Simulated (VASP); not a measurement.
Write the native input for VASP 6.6.1 that does the following.

```yaml
Task: relaxation of cell and atoms
Functional: LDA
Potentials_or_basis: VASP PAW LDA potentials, release 64 (Pb_d, S)
Cutoff: 600 eV
k_mesh: 12 × 12 × 1
Occupations: fermi-dirac, width 0.02 eV
Spin: no spin polarisation
Dipole_correction: yes
Further_INCAR_settings: ALGO = Normal; EDIFF = 1e-07; IBRION = 2; EDIFFG = -0.005; NSW = 80; ISIF = 3
```

The structure of PbS2 lies in POSCAR:

```
PbS2
1.0
    3.7659415517      0.0000000000      0.0000000000
   -1.8829707758      3.2614010529      0.0000000000
    0.0000000000      0.0000000000     30.4008299968
Pb S
1 2
Direct
    0.3333333333      0.6666666667      0.2960445488
    0.6666666667      0.3333333333      0.3513193663
    0.6666666667      0.3333333333      0.2407697313
```

The input as run:

INCAR

```
SYSTEM = PbS2
  PREC = Accurate
  ENCUT = 600
  EDIFF = 1E-7
  ISMEAR = -1
  SIGMA = 0.02
  LREAL = .False.
  LASPH = .True.
  NELM = 100
  ALGO = Normal
  ISIF = 3
  LWAVE = .False.
  LCHARG = .False.
  LDIPOL = .True.
  IDIPOL = 3
  DIPOL = 0.5 0.5 0.296
  IBRION = 2
  NSW = 80
  EDIFFG = -0.005
```

KPOINTS

```
regular mesh
0
Gamma
  12 12 1
  0 0 0
```

Potentials or basis: VASP PAW LDA potentials, release 64 (Pb_d, S).

Launch:

```console
$ cat potpaw_LDA.64/Pb_d/POTCAR potpaw_LDA.64/S/POTCAR > POTCAR
$ mpirun -np 1 vasp_std > vasp.out
```

It gave:

* Relaxed cell: a = 3.666 Å, b = 3.666 Å, c = 30.086 Å, α = 90.00°, β = 90.00°, γ = 120.00°
* Space group after relaxing (to 0.1 Å): P-6m2 (No. 187)
* Energy gained by relaxing: 22.6 meV/atom
* Ionic steps: 5
* Band gap on the k mesh: 0.09 eV (least direct gap 0.35 eV)

Caveat: the relaxation moved the vacuum too, so the length across it says nothing of the material; spin-orbit coupling is left out, which moves the levels of the heavy elements.

It took 32 min on 1 thread of Intel Xeon 8259CL (shared host), peak memory 0.5 GiB.

A closer look at the VASP input:

There is a fault in the input of the VASP run above. ISIF = 3 relaxes the whole cell, including the vector across the vacuum. That length has no physical value to relax to, so the relaxed volume means nothing, and if the vacuum shrinks the periodic images begin to interact. Only the in-plane vectors should relax.

So the calculation was run again with this line in the INCAR, all else as before:

```
LATTICE_CONSTRAINTS = .TRUE. .TRUE. .FALSE.
```

|  | first run | second run |
| --- | --- | --- |
| length of the vector across the vacuum (Å) | 30.086 | 30.401 |
| relaxed length of the first cell vector (Å) | 3.666 | 3.665 |
| relaxed length of the second cell vector (Å) | 3.666 | 3.665 |
| gap on the k mesh (eV) | 0.09 | 0.09 |

The first run's third vector and volume are artefacts of the relaxation. The in-plane vectors agree to 0.002 Å, so those stand.

Both runs used VASP 6.6.1, the later one in a build with local bug fixes that don't change this comparison. The second took 11 min on one core of an Intel Xeon 6975P-C, on a shared host.
